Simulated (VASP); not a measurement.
Set up this calculation in VASP 6.6.1, as the native input.

* Task: G0W0 quasiparticle levels
* Functional: PBE
* Potentials or basis: VASP PAW PBE potentials, release 64 (Zr_sv_GW, O_GW)
* Cutoff: 500 eV
* k mesh: 2 × 2 × 2
* Occupations: gaussian, width 0.01 eV
* Spin: no spin polarisation
* Dipole correction: no
* GW scheme: G0W0
* GW iterations: 1
* Cutoff of the response function: 113.3
* Frequency points: 48
* Empty bands: 152
* Further INCAR settings: ALGO = EVGW0; EDIFF = 1e-08; NBANDS = 164

ZrO2:

```
Zr O
1.0
     0.00000    2.53568    2.53568
     2.53568    0.00000    2.53568
     2.53568    2.53568    0.00000
Zr O
1 2
Direct
  0.00000 0.00000 0.00000
  0.25000 0.25000 0.25000
  0.75000 0.75000 0.75000
```

The input as run:

POSCAR

```
ZrO2
1.0
    0.0000000000      2.5356849173      2.5356849173
    2.5356849173      0.0000000000      2.5356849173
    2.5356849173      2.5356849173      0.0000000000
Zr O
1 2
Direct
    0.0000000000      0.0000000000      0.0000000000
    0.2500000000      0.2500000000      0.2500000000
    0.7500000000      0.7500000000      0.7500000000
```

INCAR.step1

```
SYSTEM = ZrO2
PREC     = Accurate       ! precision mode
ENCUT    = 500            ! plane-wave cutoff, eV
EDIFF    = 1E-8           ! SCF threshold, eV
ISMEAR   = 0              ! smearing method
SIGMA    = 0.01           ! smearing width, eV
LREAL    = .False.        ! projectors in reciprocal space
LASPH    = .True.         ! aspherical terms in the spheres
NELM     = 80             ! most SCF steps
ALGO     = Normal         ! electronic algorithm
LWAVE    = .True.         ! write WAVECAR
LCHARG   = .False.        ! write CHGCAR
GGA      = PE             ! functional
```

INCAR.step2

```
SYSTEM = ZrO2
PREC     = Accurate       ! precision mode
ENCUT    = 500            ! plane-wave cutoff, eV
EDIFF    = 1E-8           ! SCF threshold, eV
ISMEAR   = 0              ! smearing method
SIGMA    = 0.01           ! smearing width, eV
LREAL    = .False.        ! projectors in reciprocal space
LASPH    = .True.         ! aspherical terms in the spheres
NELM     = 1              ! most SCF steps
ALGO     = Exact          ! electronic algorithm
LWAVE    = .True.         ! write WAVECAR
LCHARG   = .False.        ! write CHGCAR
GGA      = PE             ! functional
NBANDS   = 164            ! bands
LOPTICS  = .True.         ! frequency-dependent dielectric function
ISTART   = 1
```

INCAR.step3

```
SYSTEM = ZrO2
PREC     = Accurate       ! precision mode
ENCUT    = 500            ! plane-wave cutoff, eV
EDIFF    = 1E-8           ! SCF threshold, eV
ISMEAR   = 0              ! smearing method
SIGMA    = 0.01           ! smearing width, eV
LREAL    = .False.        ! projectors in reciprocal space
LASPH    = .True.         ! aspherical terms in the spheres
ALGO     = EVGW0          ! electronic algorithm
LWAVE    = .False.        ! write WAVECAR
LCHARG   = .False.        ! write CHGCAR
GGA      = PE             ! functional
NELMGW   = 1            
NBANDS   = 164            ! bands
ENCUTGW  = 113.3          ! cutoff of the response function
NOMEGA   = 48             ! frequency points
PRECFOCK = Fast         
ISTART   = 1            
NBANDSGW = 20
```

KPOINTS

```
Automatic mesh
0
Gamma
  2 2 2
  0 0 0
```

Potentials or basis: VASP PAW PBE potentials, release 64 (Zr_sv_GW, O_GW).

Launch:

```sh
$ cat potpaw_PBE.64/Zr_sv_GW/POTCAR potpaw_PBE.64/O_GW/POTCAR > POTCAR
$ cp INCAR.step1 INCAR
$ mpirun -np 1 vasp_std > vasp.out
$ cp INCAR.step2 INCAR
$ mpirun -np 1 vasp_std > vasp.out
$ cp INCAR.step3 INCAR
$ mpirun -np 1 vasp_std > vasp.out
```

Results of the run:

```
Quasiparticle gap                                   : 4.26 eV
Least direct quasiparticle gap                      : 4.70 eV
Band gap of the starting levels on the mesh         : 3.11 eV
Least direct gap of the starting levels on the mesh : 3.63 eV
```

Caveat: the k points lie up to 1.07 Å⁻¹ apart; screening cutoff and mesh are small and nothing is extrapolated, so the quasiparticle values aren't converged.

Run time: 100 s on 1 thread of AMD EPYC 7571, on a shared host, peak memory 0.21 GiB.

Checking the settings:

There is a fault in the input of the VASP run above. The frequency grid, with NOMEGA = 48 and OMEGAMAX left to VASP, is too coarse. By default VASP stretches the grid to reach the deepest valence level, and Zr_sv_GW holds deep semicore states, so few points are left for the transitions near the gap.

The run was repeated with these lines in the INCAR, and nothing else changed:

```
NOMEGA = 96
OMEGAMAX = 30
```

A third run, with NOMEGA = 192, tests whether that is enough.

|  | first run | second run | third run |
| --- | --- | --- | --- |
| quasiparticle gap (eV) | 4.26 | 4.18 | 4.18 |
| least direct quasiparticle gap (eV) | 4.70 | 4.63 | 4.63 |

The coarse grid made the gap 0.08 eV too wide. Refining further doesn't move it, so about 4.18 eV is the value to keep from these settings. The k mesh, the bands and the response cutoff are unchanged, so this says nothing about their convergence.

All runs used VASP 6.6.1, the later ones in a build with local bug fixes that don't change this comparison. The second took 29 s on one core of an Intel Xeon Platinum 8259CL, on a shared host.
